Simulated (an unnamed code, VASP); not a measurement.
# Mg (Mg(0001) film of 2 layers) in two plane-wave programs, part 2 of 2

Aim: how closely do two programs agree when they are given the same cell, functional and k mesh? Of the first pair: The structure shown is the start of the unnamed-code relaxation below; VASP solves that cell, so the two are compared at the walk's first step.

VASP 6.6.1 and the unnamed code.

So far. Step 4 (Comparison): The forces differ by 2.2 meV/Å r.m.s., which is 5.0 % of the r.m.s. force of 0.045 eV/Å (both taken over all components). Where the cell holds vacuum, a pressure given here is an average over it and none of the material. Step 5 (unnamed code: relaxation, PBEsol): This is the run of step 2 again, met here at its other cell.

### 6. VASP: single point, PBEsol, relaxed cell, pair 2

Level of this step: PBEsol; plane waves and PAW (Mg) (VASP).

The same cell, functional, mesh and smearing now go to VASP, with its own data sets.

The input, INCAR:

```
SYSTEM = Mg
PREC = Accurate
ENCUT = 520
EDIFF = 1E-06
NELM = 120
ISMEAR = 0
SIGMA = 0.1
LREAL = .FALSE.
ALGO = Normal
GGA = PS
NBANDS = 8
LORBIT = 11
LWAVE = .FALSE.
LCHARG = .FALSE.
ISIF = 2
LDIPOL = .TRUE.
IDIPOL = 3
DIPOL = 0.5 0.5 0.234
LVHAR = .TRUE.
LASPH = .TRUE.
GGA_COMPAT = .FALSE.
NELMDL = -8
KPAR = 2
```

The input, POSCAR:

```
Mg
1.0
    3.0829728887      0.0000000000      0.0000000000
   -1.5414864443      2.6699328408      0.0000000000
    0.0000000000      0.0000000000     29.0322659179
Mg
2
Direct
    0.3333333333      0.6666666667      0.1883597376
    0.6666666667      0.3333333333      0.2806401688
```

The input, KPOINTS:

```
Automatic mesh
0
Gamma
12 12 1
0 0 0
```

Potentials, in the order of the species: Mg (PBE family, release 64).

On the command line:

```bash
> mpirun -np 2 vasp_std
```

Numbers of over 12 decimals in the logs are rounded to 6 here.

Output:

```text
[banner, memory and clock lines left out]
running    2 mpi-ranks, on    1 nodes
[...]
[... a notice as in an earlier step ...]

 LDA part: xc-table for (Slater+PW92), standard interpolation
 POSCAR, INCAR and KPOINTS ok, starting setup
[...]
entering main loop
       N       E                     dE             d eps       ncg     rms          rms(c)
DAV:   1     0.547275818031E+01    0.54728E+01   -0.12036E+03   304   0.306E+02
DAV:   2    -0.281513692693E+01   -0.82879E+01   -0.70991E+01   440   0.282E+01
DAV:   3    -0.288659610364E+01   -0.71459E-01   -0.71403E-01   424   0.485E+00
DAV:   4    -0.288722736743E+01   -0.63126E-03   -0.63126E-03   488   0.425E-01
[...]
DAV:  20    -0.277307317479E+01   -0.18151E-05   -0.12353E-07   384   0.579E-04    0.827E-05
DAV:  21    -0.277307463345E+01   -0.14587E-05   -0.45797E-08   376   0.333E-04    0.315E-05
DAV:  22    -0.277307482781E+01   -0.19436E-06   -0.59699E-09   312   0.114E-04
   1 F= -.27730748E+01 E0= -.27703010E+01  d E =-.554763E-02
```

From OUTCAR (step 6):

```text
  Total       -0.0071738     -0.0071738     -0.0070455     -0.0000000      0.0000000     -0.0000000
  in kB       -0.0480962     -0.0480962     -0.0472359     -0.0000000      0.0000000     -0.0000000
  external PRESSURE =      -0.0478094 kB  Pullay stress =       0.0000000 kB

 POSITION                                       TOTAL-FORCE (eV/Angst)
 -----------------------------------------------------------------------------------
     -0.00000      1.77996      5.46851        -0.000000      0.000000      0.002299
      1.54149      0.88998      8.14762         0.000000      0.000000     -0.002299
 -----------------------------------------------------------------------------------
    total drift:                                0.000000      0.000000     -0.000002

  FREE ENERGIE OF THE ION-ELECTRON SYSTEM (eV)
  ---------------------------------------------------
  free  energy   TOTEN  =        -2.7730748278 eV

  energy  without entropy=       -2.7675271976  energy(sigma->0) =       -2.77030101

[... 1 part as in an earlier step ...]

[... 2 further parts left out ...]
[key lines of the parts left out:]
E-fermi :  -2.5449
```

The run ends at a pressure of 0.00 GPa, with forces up to 0.0023 eV/Å.

### 7. Comparison

What differs besides the data sets and the points named for the pairs above, as far as they apply: the data sets hold 20 valence electrons in the unnamed code (on its default PAW (the set named soft_2) files) and 4 in VASP. Total energies have different zeros and are not compared.

The largest component of a force difference here is 3 meV/Å. Where the cell holds vacuum, a pressure given here is an average over it and none of the material.

### 8. VASP: zone-centre phonons, PBEsol

Second derivatives magnify differences that forces hide, and they need a tight electronic threshold.

INCAR: that of step 6 with these lines changed.

```diff
@@ -2,7 +2,7 @@
 PREC = Accurate
-ENCUT = 520
-EDIFF = 1E-06
+ENCUT = 600
+EDIFF = 1E-08
 NELM = 120
-ISMEAR = 0
-SIGMA = 0.1
+ISMEAR = 1
+SIGMA = 0.2
 LREAL = .FALSE.
@@ -19,2 +19,3 @@
 LVHAR = .TRUE.
+IBRION = 8
 LASPH = .TRUE.
```

The input, POSCAR:

```
Mg
1.0
    3.0823072583      0.0000000000      0.0000000000
   -1.5411536291      2.6693563880      0.0000000000
    0.0000000000      0.0000000000     29.0322659179
Mg
2
Direct
    0.3333333333      0.6666666667      0.1884122330
    0.6666666667      0.3333333333      0.2805876734
```

The input, KPOINTS:

```
Automatic mesh
0
Gamma
6 6 1
0 0 0
```

On the command line:

```bash
> mpirun -np 2 vasp_std
```

Output:

```text
[... set-up lines as in an earlier step ...]
 entering main loop
       N       E                     dE             d eps       ncg     rms          rms(c)
DAV:   1     0.872643733894E+01    0.87264E+01   -0.13177E+03   112   0.348E+02
DAV:   2    -0.266476306785E+01   -0.11391E+02   -0.10632E+02   168   0.331E+01
DAV:   3    -0.276650071986E+01   -0.10174E+00   -0.10154E+00   136   0.568E+00
DAV:   4    -0.276781406419E+01   -0.13133E-02   -0.13131E-02   160   0.636E-01
[...]
DAV:  22    -0.270959874888E+01   -0.90969E-07   -0.16675E-09   128   0.638E-05    0.909E-06
DAV:  23    -0.270959878703E+01   -0.38159E-07   -0.94705E-10   120   0.431E-05    0.108E-06
DAV:  24    -0.270959878815E+01   -0.11159E-08    0.58412E-11   128   0.554E-06
   1 F= -.27095988E+01 E0= -.27068804E+01  d E =-.815506E-02
 Linear response reoptimize wavefunctions to high precision
DAV:   1    -0.270959878891E+01   -0.76331E-09    0.58715E-11   120   0.420E-06
DAV:   2    -0.270959878891E+01    0.56843E-13    0.68819E-11   144   0.472E-07
 Linear response DOF=           2
 Linear response progress:
[...]
RMM:   7    -0.133329383797E-02    0.14726E-07   -0.98995E-10   539   0.131E-04    0.721E-06
RMM:   8    -0.133327891849E-02    0.14919E-07   -0.69080E-11   608   0.337E-05    0.190E-06
RMM:   9    -0.133327699808E-02    0.19204E-08   -0.27205E-11   565   0.940E-06    0.773E-07
 first order change of Fermi-energy   0.16840E-04
 force on displaced ion       1 direction 1 :  -0.316   0.000   0.000
 Linear response progress:
  Degree of freedom:   2/  2
       N       E                     dE             d eps       ncg     rms          rms(c)
RMM:   1    -0.674228005840E-02   -0.67423E-02    0.13885E-02   265   0.325E-01
RMM:   2    -0.668865402113E-02    0.53626E-04   -0.51006E-04   203   0.985E-02    0.572E-02
RMM:   3    -0.583169418524E-02    0.85696E-03   -0.14885E-04   218   0.411E-02    0.285E-02
RMM:   4    -0.566111972654E-02    0.17057E-03   -0.20502E-05   206   0.161E-02    0.106E-02
[...]
RMM:  13    -0.570173293532E-02    0.42936E-06   -0.23359E-08   227   0.216E-04    0.180E-05
RMM:  14    -0.570179621124E-02   -0.63276E-07   -0.73099E-10   217   0.551E-05    0.112E-05
RMM:  15    -0.570178854876E-02    0.76625E-08   -0.42467E-10   223   0.425E-05    0.734E-06
 first order change of Fermi-energy  -0.71038E-01
 force on displaced ion       1 direction 3 :   0.000   0.000  -1.777
 Linear response finished
```

Parts of OUTCAR (step 8):

```text
  Total       -0.5306277     -0.5306277      0.7870706     -0.0000000     -0.0000000     -0.0000000
  in kB       -3.5590747     -3.5590747      5.2791117     -0.0000000     -0.0000000     -0.0000000
  external PRESSURE =      -0.6130126 kB  Pullay stress =       0.0000000 kB

 POSITION                                       TOTAL-FORCE (eV/Angst)
 -----------------------------------------------------------------------------------
     -0.00000      1.77957      5.47003        -0.000000      0.000000     -0.294353
      1.54115      0.88979      8.14610         0.000000     -0.000000      0.294353
 -----------------------------------------------------------------------------------
    total drift:                               -0.000000      0.000000      0.000002

[... 2 further parts left out ...]
```

Energies printed during the response cycles are not total energies of the cell.

### 9. The unnamed code: zone-centre phonons, PBEsol

The same cell, functional, mesh and smearing now go to the unnamed code, which takes its cutoff from its data sets.

The cell is taken from a series of runs on this material, whose earlier steps may have relaxed, scaled, displaced or heated it; both programs get it as it stands.

The input, input.yaml:

```yaml
crystal:
  lattice:
    - [3.0823072583, 0.0, 0.0]
    - [-1.5411536291, 2.669356388, 0.0]
    - [0.0, 0.0, 29.0322659179]
  atoms:
    - { symbol: Mg, position: [0.3333333333, 0.6666666667, 0.188412233] }
    - { symbol: Mg, position: [0.6666666667, 0.3333333333, 0.2805876734] }
  periodic: [true, true, false]
kpoints:
  mp_grid: { grid: [6, 6, 1] }
hamiltonian:
  xc: pbesol
scf:
  occupations: { method: methfessel_paxton, width: 0.2 }
output:
  eigenvalues: true
phonons:
  method: dfpt
  qmesh: [2, 2, 1]
  temperatures: { t_max: 1000, t_step: 50 }
  qpath:
    path:
      - [0.0, 0.0, 0.0]
      - [0.5, 0.0, 0.0]
      - [0.33333333, 0.33333333, 0.0]
      - [0.0, 0.0, 0.0]
    npoints: 10
```

On the command line:

```bash
> dft run input.yaml --threads 4 --pin off --max-ram 16384MiB --backend cpu --events-out ev --progress --plain --runs-dir out
```

Output:

```text
[...]
largest difference from the sums on the solved wave vectors: F 1.48e-1 eV, S 2.11e-4 and C_V 6.24e-5 eV/K
  zero-point energy: 0.059148 eV/cell   skipped modes (ω ≤ 0): 5, of them read as no rigid motion or as one in doubt: 2 (2.083e-2 modes/cell left out, lowest -3.92 cm⁻¹)   left out of the sums: 4.34e-3 of the cell's modes: C_V's classical limit lies that fraction below 3 k_B per atom; for a crystal, a wire or a layer, F and S can be off by more, and a phonons.interpolated_qmesh denser along its periods is the remedy for the sampling
[key lines of the parts left out:]
SCF converged after 9 iterations
Free energy (F): -3823.367670 eV
Fermi energy:    -4.146430 eV
```

Wall time 13 s (4 threads of Arm Neoverse V1, shared host); peak memory 0.76 GiB.

### 10. Differences

What differs besides the data sets and the points named for the pairs above, as far as they apply: VASP's run holds the zone centre alone; the data sets hold 20 valence electrons in the unnamed code (on its default PAW (the set named soft_2) files) and 4 in VASP; the cutoff is 420 eV in the unnamed code and 600 eV in VASP. Total energies have different zeros and are not compared.

The two programs side by side:

| quantity | unnamed code | VASP | difference |
| --- | --- | --- | --- |
| optical mode 1 to 2 (cm⁻¹) | 84.0 | 84.1 | -0.16 % |
| optical mode 3 (cm⁻¹) | 199.3 | 199.4 | -0.03 % |

Modes are paired by rising frequency, not by their patterns, so a pair may set unlike modes beside each other; they are those without the splitting of longitudinal modes. Where the cell holds vacuum, a pressure given here is an average over it and none of the material.

### 11. What came out

```json
{
 "r.m.s. force difference (single point, PBEsol, start cell, pair 1)": "2.2 meV/Å",
 "r.m.s. force difference (single point, PBEsol, relaxed cell, pair 2)": "1.7 meV/Å",
 "r.m.s. difference of the optical zone-centre modes, each program's sorted by frequency (zone-centre phonons, PBEsol)": "0.12 cm⁻¹"
}
```

The r.m.s. force difference is 2.2 meV/Å (single point, PBEsol, start cell, pair 1), within the 12 meV/Å picked in this series as the mark of a large difference. The data sets hold unlike numbers of valence electrons (20 in the unnamed code and 4 in VASP), so part of the differences may come from the potentials. 1 further pair of this series is not shown here. How closely two codes agree says nothing of how well the functional describes the real material.

### A check: the dipole correction in a response run

The input of VASP's phonon run in step 8 combines linear response (IBRION = 8) with the dipole correction (LDIPOL). VASP doesn't warn of that, but in this version the combination can spoil the modes that move atoms along the normal.

The rerun leaves the dipole correction out. Changes to INCAR:

```diff
-LDIPOL = .TRUE.
-IDIPOL = 3
-DIPOL = 0.5 0.5 0.234
-LVHAR = .TRUE.
```

The runs side by side:

| run | LDIPOL |
| --- | --- |
| first run | on |
| rerun | off |
| finite displacements | on |

The modes in cm⁻¹, with imaginary ones negative and each column sorted, so that a row need not be the same vibration throughout:

| no. | first run | rerun | finite displacements | unnamed code, unchanged |
| --- | --- | --- | --- | --- |
| 1 | 0.0 | 0.0 | 0.0 | 0.0 |
| 2 | 0.0 | 0.0 | 0.0 | 0.0 |
| 3 | 0.0 | 0.0 | 0.0 | 0.0 |
| 4 | 84.1 | 84.1 | 84.2 | 84.0 |
| 5 | 84.1 | 84.1 | 84.2 | 84.0 |
| 6 | 199.4 | 199.4 | 199.2 | 199.3 |

Finite displacements (IBRION = 6) are an independent check, and do work with the dipole correction. Row by row, the rerun and that check differ by at most 0.2 cm⁻¹. The first run was on 2 MPI ranks of Intel Xeon Platinum 8259CL at 2.50GHz (Skylake/Cascade Lake), shared host. The new runs used another build of VASP 6.6.1, on 2 MPI ranks of AMD EPYC (Zen 4) in a virtual machine, shared host.

Row by row, the first run and the rerun differ by at most 0.1 cm⁻¹. Row by row, the rerun and the unnamed code differ by at most 0.2 cm⁻¹. The other numbers above are still those of the first settings.

[Lines on the potential files, build, host, timing and source positions are cut from VASP's logs without a mark.]

[Logs are printed without paths, hosts, clocks, repeated set-up lines and the standing remarks that a program may print on its own settings, such as how far it seeks lower states.]

[Hosts, paths, dates, database ids (printed as entryN), source tags and the programs' standing remarks are cut or masked in the printed files.]

[VASP runs that did not converge can be left out without a line of their own.]
